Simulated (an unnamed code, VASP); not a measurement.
# PtSe2: VASP beside the unnamed code

One calculation is typed for both programs; each brings its own data sets. How far apart do they land? The cell is taken from a series of runs on this material, whose earlier steps may have relaxed, scaled, displaced or heated it; both programs get it as it stands.

Program: the unnamed code. Level of theory: plane waves, with VASP 6.6.1 beside it; PBE. Results are calculated unless marked as measured.

## Step 1: Starting point

The cell holds 6 atoms: 4 Se and 2 Pt. Its edges and angles: a = 3.737 Å, b = 3.737 Å, c = 38.200 Å, α = 90.0°, β = 90.0°, γ = 120.0°. It derives from PtSe2. Vacuum lies along c.

Structure file:

```
Se Pt
1.0
     3.73704    0.00000    0.00000
    -1.86852    3.23637    0.00000
     0.00000    0.00000   38.20000
Se Pt
4 2
Direct
  0.66667 0.33333 0.40171
  0.33333 0.66667 0.46996
  0.66667 0.33333 0.53004
  0.33333 0.66667 0.59829
  0.00000 0.00000 0.43630
  0.00000 0.00000 0.56370
```

## Step 2: VASP: G0W0 gap, PBE

Quasiparticle shifts depend on high empty states and on the cores, so they are the hardest test of two PAW sets.

Lines of VASP's logs that name or quote its potential files are left out.

The run reads the wave functions of an earlier VASP run, which isn't shown here.

Contents of INCAR:

```
SYSTEM = PtSe2
PREC = Accurate
ENCUT = 340
ISMEAR = 0
SIGMA = 0.01
LREAL = .FALSE.
GGA = PE
NBANDS = 644
LASPH = .TRUE.
ALGO = EVGW0
NELMGW = 1
ENCUTGW = 70
NOMEGA = 64
PRECFOCK = Fast
NBANDSGW = 38
LWAVE = .FALSE.
LCHARG = .FALSE.
```

Contents of POSCAR:

```
PtSe2
1.0
    3.7370364377      0.0000000000      0.0000000000
   -1.8685182188      3.2363684899      0.0000000000
    0.0000000000      0.0000000000     38.2000000000
Se Pt
4 2
Direct
    0.6666666667      0.3333333333      0.4017085392
    0.3333333333      0.6666666667      0.4699591123
    0.6666666667      0.3333333333      0.5300408877
    0.3333333333      0.6666666667      0.5982914608
    0.0000000000      0.0000000000      0.4363005368
    0.0000000000      0.0000000000      0.5636994632
```

Contents of KPOINTS:

```
Automatic mesh
0
Gamma
6 6 1
0 0 0
```

Potentials, in the order of the species: Se_GW and Pt_sv_GW (PBE family, release 64).

Run with:

```
export OMP_NUM_THREADS=3
mpirun -np 1 vasp_std
```

Numbers of over 12 decimals in the logs are rounded to 6 here.

Log:

```text
[banner, memory and clock lines left out]
running    1 mpi-ranks, on    1 nodes
 distrk:  each k-point on    1 cores,    1 groups
 distr:  one band on    1 cores,    1 groups
 Offloading initialized ...    1 GPUs detected
 POSCAR found type information on POSCAR SePt
 POSCAR found :  2 types and       6 ions
|                                                                             |
|           W    W    AA    RRRRR   N    N  II  N    N   GGGG   !!!           |
|           W    W   A  A   R    R  NN   N  II  NN   N  G    G  !!!           |
|           W    W  A    A  R    R  N N  N  II  N N  N  G       !!!           |
|           W WW W  AAAAAA  RRRRR   N  N N  II  N  N N  G  GGG   !            |
|           WW  WW  A    A  R   R   N   NN  II  N   NN  G    G                |
|           W    W  A    A  R    R  N    N  II  N    N   GGGG   !!!           |
|                                                                             |
|     The default for ENCUTGWSOFT is different in this version of VASP.       |
|     please manually set ENCUTGWSOFT =70 in the INCAR file.                  |
|                                                                             |

 LDA part: xc-table for (Slater+PW92), standard interpolation
 found WAVECAR, reading the header
 POSCAR, INCAR and KPOINTS ok, starting setup
 FFT: planning ... GRIDC
 FFT: planning ... GRID_SOFT
 FFT: planning ... GRID
 reading WAVECAR
 the WAVECAR file was read successfully
 initial charge from wavefunction

 The Fermi energy was updated, please check that it is located mid-gap
 values below the HOMO (VB) or above the LUMO (CB) will cause erroneous energies
 E-fermi :  -1.8114

 calculate exact exchange contribution
 the WAVEDER file was read successfully
|                                                                             |
|           W    W    AA    RRRRR   N    N  II  N    N   GGGG   !!!           |
|           W    W   A  A   R    R  NN   N  II  NN   N  G    G  !!!           |
|           W    W  A    A  R    R  N N  N  II  N N  N  G       !!!           |
|           W WW W  AAAAAA  RRRRR   N  N N  II  N  N N  G  GGG   !            |
|           WW  WW  A    A  R   R   N   NN  II  N   NN  G    G                |
|           W    W  A    A  R    R  N    N  II  N    N   GGGG   !!!           |
|                                                                             |
|     Automatic setting of frequency mesh for GW failed. Frequency mesh       |
|     properly not suitable for determining QP energies. Consider             |
|     increasing number of kpoints.                                           |
|                                                                             |

energies w=
    0.000    0.000    1.052    0.000    2.102    0.000    3.147    0.000
    4.186    0.000    5.217    0.000    6.238    0.000    7.248    0.000
    8.247    0.000    9.233    0.000   10.206    0.000   11.166    0.000
   12.113    0.000   13.048    0.000   13.971    0.000   14.884    0.000
   15.786    0.000   16.680    0.000   17.567    0.000   18.447    0.000
   19.323    0.000   20.196    0.000   21.068    0.000   21.941    0.000
   22.815    0.000   23.694    0.000   24.580    0.000   25.474    0.000
   26.379    0.000   27.298    0.000   28.232    0.000   29.186    0.000
   30.162    0.000   31.163    0.000   32.194    0.000   33.259    0.000
   34.362    0.000   35.508    0.000   36.703    0.000   37.954    0.000
   39.268    0.000   40.654    0.000   42.121    0.000   43.682    0.000
   45.348    0.000   47.136    0.000   49.064    0.000   51.154    0.000
   53.432    0.000   55.929    0.000   58.684    0.000   61.745    0.000
   65.172    0.000   69.038    0.000   73.442    0.000   78.507    0.000
   84.400    0.000   91.347    0.000   99.660    0.000  109.785    0.000
  122.386    0.000  138.485    0.000  159.757    0.000  189.133    0.000
 responsefunction array rank=     671
 LDA part: xc-table for (Slater+PW92), standard interpolation

 allocating  64 responsefunctions rank=   671
 shmem allocating  64 responsefunctions rank=   671
 response function shared by NCSHMEM nodes    1
 Doing            64  frequencies on each core in blocks of            64
NQ=   1    0.0000    0.0000    0.0000,
|.........|.........|.........|.........|.........|.........|.........|.........
 performed       1668000 updates of chi_q(r,r)
 total number of BLAS operations       6011.07 Gflops
NQ=   2    0.1667    0.0000    0.0000,
|.........|.........|.........|.........|.........|.........|.........|.........
 performed       4462000 updates of chi_q(r,r)
 total number of BLAS operations      15369.69 Gflops
NQ=   3    0.3333    0.0000    0.0000,
|.........|.........|.........|.........|.........|.........|.........|.........
 performed       7256000 updates of chi_q(r,r)
 total number of BLAS operations      23688.54 Gflops
NQ=   4    0.5000    0.0000    0.0000,
|.........|.........|.........|.........|.........|.........|.........|.........
 performed       9414000 updates of chi_q(r,r)
 total number of BLAS operations      29863.04 Gflops
NQ=   5    0.1667    0.1667    0.0000,
|.........|.........|.........|.........|.........|.........|.........|.........
 performed      12208000 updates of chi_q(r,r)
 total number of BLAS operations      38263.91 Gflops
NQ=   6    0.3333    0.1667    0.0000,
|.........|.........|.........|.........|.........|.........|.........|.........
 performed      15296000 updates of chi_q(r,r)
 total number of BLAS operations      47276.98 Gflops
NQ=   7    0.3333    0.3333    0.0000,
|.........|.........|.........|.........|.........|.........|.........|.........
 performed      17209000 updates of chi_q(r,r)
 total number of BLAS operations      53010.70 Gflops
 resolving degeneracies of screened two electron integrals

 calculate QP shifts <psi_nk| G(iteration)W_0 |psi_nk>: iteration 1
 entering main loop
```

OUTCAR, selected parts (step 2):

```text
ion  position               nearest neighbor table
   1  0.667  0.333  0.402-   5 2.53   5 2.53   5 2.53
   2  0.333  0.667  0.470-   5 2.51   5 2.51   5 2.51
   3  0.667  0.333  0.530-   6 2.51   6 2.51   6 2.51
   4  0.333  0.667  0.598-   6 2.53   6 2.53   6 2.53
   5  0.000  0.000  0.436-   2 2.51   2 2.51   2 2.51   1 2.53   1 2.53   1 2.53
   6  0.000  0.000  0.564-   3 2.51   3 2.51   3 2.51   4 2.53   4 2.53   4 2.53

  LATTYP: Found a hexagonal cell.
 ALAT       =     3.7370364377
 C/A-ratio  =    10.2220036215

 Subroutine GETGRP returns: Found 12 space group operations
 (whereof 12 operations were pure point group operations)

The static configuration has the point symmetry D_3d.

 Found      7 irreducible k-points:

   k-points           NKPTS =      7   k-points in BZ     NKDIM =     36   number of bands    NBANDS=    644

   dimension x,y,z NGX =    24 NGY =   24 NGZ =  240
   dimension x,y,z NGXF=    48 NGYF=   48 NGZF=  480

   ENCUT  =  340.0 eV  24.99 Ry    5.00 a.u.   5.62  5.62 57.43*2*pi/ulx,y,z

   NELECT =      60.0000    total number of electrons

  energy-cutoff  :      340.00
  volume of cell :      462.01
      direct lattice vectors                 reciprocal lattice vectors
     3.737036438  0.000000000  0.000000000     0.267591718  0.154494150 -0.000000000
    -1.868518219  3.236368490  0.000000000     0.000000000  0.308988301  0.000000000
     0.000000000  0.000000000 38.200000000     0.000000000 -0.000000000  0.026178010

 k-points in reciprocal lattice and weights: Automatic mesh
   0.00000000  0.00000000  0.00000000       0.028
   0.16666667  0.00000000  0.00000000       0.167
   0.33333333  0.00000000  0.00000000       0.167
   0.50000000  0.00000000  0.00000000       0.083
   0.16666667  0.16666667  0.00000000       0.167
   0.33333333  0.16666667  0.00000000       0.333
   0.33333333  0.33333333  0.00000000       0.056

 E-fermi :  -1.8114

 QP shifts <psi_nk| G(iteration)W_0 |psi_nk>: iteration 1
 for sc-GW calculations column KS-energies equals QP-energies in previous step
 and V_xc(KS)=  KS-energies - (<T + V_ion + V_H > + <T+V_H+V_ion>^1  + <V_x>^1)
 k-point   1 :       0.0000    0.0000    0.0000
  band No.  KS-energies  QP-energies   sigma(KS)   V_xc(KS)     V^pw_x(r,r')   Z            occupation Imag(sigma)
    ...
     27      -3.1791      -3.6151     -13.2388     -12.6827     -14.3931       0.7841       2.0000       0.2340
     28      -2.8168      -3.2306     -13.2892     -12.7619     -14.3126       0.7846       2.0000       0.2074
     29      -2.8168      -3.2306     -13.2892     -12.7619     -14.3126       0.7846       2.0000       0.2074
     30      -2.1354      -2.4338     -12.6068     -12.2277     -12.9120       0.7871       2.0000       0.1190
     31      -0.2714       0.5786     -14.3425     -15.4152     -12.3784       0.7925       0.0000      -0.2341
     32      -0.2714       0.5786     -14.3425     -15.4152     -12.3784       0.7925       0.0000      -0.2341
     33       0.3114       1.2631     -14.6606     -15.8577     -12.2916       0.7950       0.0000      -0.3206
     34       0.3114       1.2631     -14.6606     -15.8577     -12.2916       0.7950       0.0000      -0.3206
    ...

 k-point   2 :       0.1667    0.0000    0.0000
  band No.  KS-energies  QP-energies   sigma(KS)   V_xc(KS)     V^pw_x(r,r')   Z            occupation Imag(sigma)
    ...
     27      -3.2559      -3.7018     -14.6030     -14.0315     -16.2591       0.7802       2.0000       0.2714
     28      -2.9909      -3.4744     -14.2299     -13.6085     -15.8381       0.7781       2.0000       0.2687
     29      -2.8538      -3.2711     -14.2586     -13.7258     -15.6276       0.7831       2.0000       0.2310
     30      -2.2710      -2.5505     -14.5073     -14.1505     -15.2909       0.7833       2.0000       0.1485
     31      -1.0700      -0.3092     -14.1655     -15.1218     -12.3582       0.7956       0.0000      -0.1788
     32      -0.6984       0.0547     -13.4740     -14.4182     -11.4371       0.7976       0.0000      -0.2091
     33      -0.6256       0.1943     -14.0266     -15.0624     -12.0179       0.7916       0.0000      -0.2201
     34       0.0833       1.0207     -14.3681     -15.5482     -11.8996       0.7943       0.0000      -0.3166
    ...

 k-point   3 :       0.3333    0.0000    0.0000
  band No.  KS-energies  QP-energies   sigma(KS)   V_xc(KS)     V^pw_x(r,r')   Z            occupation Imag(sigma)
    ...
     27      -3.9980      -4.4665     -16.8205     -16.2126     -19.4444       0.7707       2.0000       0.3748
     28      -3.8379      -4.3242     -16.1570     -15.5251     -18.6197       0.7696       2.0000       0.3805
     29      -3.5790      -4.0537     -15.2632     -14.6538     -17.2573       0.7790       2.0000       0.3060
     30      -2.8689      -3.2850     -14.0415     -13.5082     -15.3006       0.7804       2.0000       0.2255
     31      -1.4294      -0.6416     -14.5324     -15.5279     -12.6504       0.7914       0.0000      -0.1841
     32      -0.7203       0.1120     -14.1267     -15.1800     -12.0108       0.7901       0.0000      -0.2348
     33      -0.4439       0.3985     -13.7945     -14.8533     -11.3452       0.7956       0.0000      -0.2831
     34       0.1019       1.0519     -14.2660     -15.4639     -11.6629       0.7931       0.0000      -0.3394
    ...

 k-point   4 :       0.5000    0.0000    0.0000
  band No.  KS-energies  QP-energies   sigma(KS)   V_xc(KS)     V^pw_x(r,r')   Z            occupation Imag(sigma)
    ...
     27      -4.7978      -5.2777     -18.3041     -17.6717     -21.8308       0.7589       2.0000       0.5237
     28      -4.6430      -5.1837     -15.5920     -14.8893     -18.1073       0.7695       2.0000       0.4548
     29      -4.5120      -5.1056     -13.2290     -12.4737     -14.9352       0.7859       2.0000       0.3307
     30      -3.5544      -4.0422     -12.9548     -12.3325     -14.1843       0.7838       2.0000       0.2573
     31      -0.8359       0.0344     -14.7172     -15.8192     -12.3590       0.7898       0.0000      -0.2659
     32      -0.6450       0.1997     -14.3216     -15.3915     -12.1666       0.7896       0.0000      -0.2473
     33      -0.2409       0.7213     -14.8777     -16.0919     -12.3360       0.7924       0.0000      -0.3179
     34       0.2454       1.2152     -14.4119     -15.6347     -11.7584       0.7931       0.0000      -0.3609
    ...

[... 3 further parts left out ...]
```

## Rerun on a finer frequency grid

The log of VASP's run of step 2 holds a warning that should have been acted on:

```text
 -----------------------------------------------------------------------------
|                                                                             |
|           W    W    AA    RRRRR   N    N  II  N    N   GGGG   !!!           |
|           W    W   A  A   R    R  NN   N  II  NN   N  G    G  !!!           |
|           W    W  A    A  R    R  N N  N  II  N N  N  G       !!!           |
|           W WW W  AAAAAA  RRRRR   N  N N  II  N  N N  G  GGG   !            |
|           WW  WW  A    A  R   R   N   NN  II  N   NN  G    G                |
|           W    W  A    A  R    R  N    N  II  N    N   GGGG   !!!           |
|                                                                             |
|     Automatic setting of frequency mesh for GW failed. Frequency mesh       |
|     properly not suitable for determining QP energies. Consider             |
|     increasing number of kpoints.                                           |
|                                                                             |
 -----------------------------------------------------------------------------
```

With NOMEGA = 64 and the range left to VASP, the grid reaches 189 eV, and near 10 eV its points lie 0.97 eV apart. Its first step, 1.05 eV, is too large beside a starting gap of 0.65 eV. The warning suggests more k points, but the grid itself can be refined on the same mesh. Unless CSHIFT is set, fewer frequencies also mean a wider broadening of the response, and a wide broadening shifts the quasiparticle levels.

The rerun takes more frequencies, sets the end of the grid's dense part (OMEGAMAX), and fixes CSHIFT so that grid and broadening can be tested one at a time. After a fresh ground state and empty bands, the GW step runs with these changes:

```diff
-NOMEGA = 64
+NOMEGA = 384
+MAXMEM = 1400
+OMEGAMAX = 30
+CSHIFT = 0.2
```

MAXMEM only caps each rank's memory. Started by `mpirun -np 28 vasp_std`, it gives these band edges in OUTCAR:

```text
 k-point   1 :       0.0000    0.0000    0.0000
  band No.  KS-energies  QP-energies   sigma(KS)   V_xc(KS)     V^pw_x(r,r')   Z            occupation Imag(sigma)
    ...
     30      -2.1354      -2.2683     -12.4015     -12.2277     -12.9120       0.7644       2.0000       0.0134
    ...
 k-point   7 :       0.3333    0.3333    0.0000
  band No.  KS-energies  QP-energies   sigma(KS)   V_xc(KS)     V^pw_x(r,r')   Z            occupation Imag(sigma)
    ...
     31      -1.4873      -0.9260     -14.7892     -15.5360     -12.4267       0.7518       0.0000      -0.0298
```

The series that tests it:

| run | NOMEGA | OMEGAMAX (eV) | CSHIFT (eV) | spacing near 10 eV (eV) | grid warning | gap (eV) |
| --- | --- | --- | --- | --- | --- | --- |
| first run | 64 | default | default | 0.97 | yes | 1.759 |
| the same again | 64 | default | default | 0.97 | yes | 1.759 |
| test | 192 | 30 | 0.4 | 0.24 | no | 1.381 |
| test | 192 | 30 | 0.2 | 0.24 | no | 1.336 |
| rerun | 384 | 30 | 0.2 | 0.15 | no | 1.342 |
| test | 384 | 30 | 0.1 | 0.15 | no | 1.331 |

Doubling the grid from 192 to 384 points moves the gap by 6 meV, and the warning is gone. Halving the broadening from 0.4 to 0.2 eV moves it by 44 meV, and halving it again by 11 meV. So the frequency integration is now good to about 0.03 eV. Differences are taken before rounding. The first run was on 1 × NVIDIA H100 80GB HBM3 (shared with other runs) with 1 MPI rank × 3 threads of AMD EPYC 7R13 (Zen 3), shared host. The new runs used another build of VASP 6.6.1, on 28 MPI ranks of AMD EPYC (Zen 3) in a virtual machine, shared host.

The quasiparticle gap on this mesh is 1.34 eV, not 1.76 eV: the first grid put it 0.42 eV (31 %) too high. The smallest direct gap goes from 2.24 to 1.83 eV. Any other number that rests on VASP's first quasiparticle levels is still that of the coarse grid. Convergence in the bands, the response cutoff and the k mesh is a separate matter, which this test doesn't settle.

(Part 1 of 2 ends here.)

[Lines on the potential files, build, host, timing and source positions are cut from VASP's logs without a mark.]

[Logs are printed without paths, hosts, clocks, repeated set-up lines and the standing remarks that a program may print on its own settings, such as how far it seeks lower states.]

[Hosts, paths, dates, database ids (printed as entryN), source tags and the programs' standing remarks are cut or masked in the printed files.]

[VASP runs that did not converge can be left out without a line of their own.]
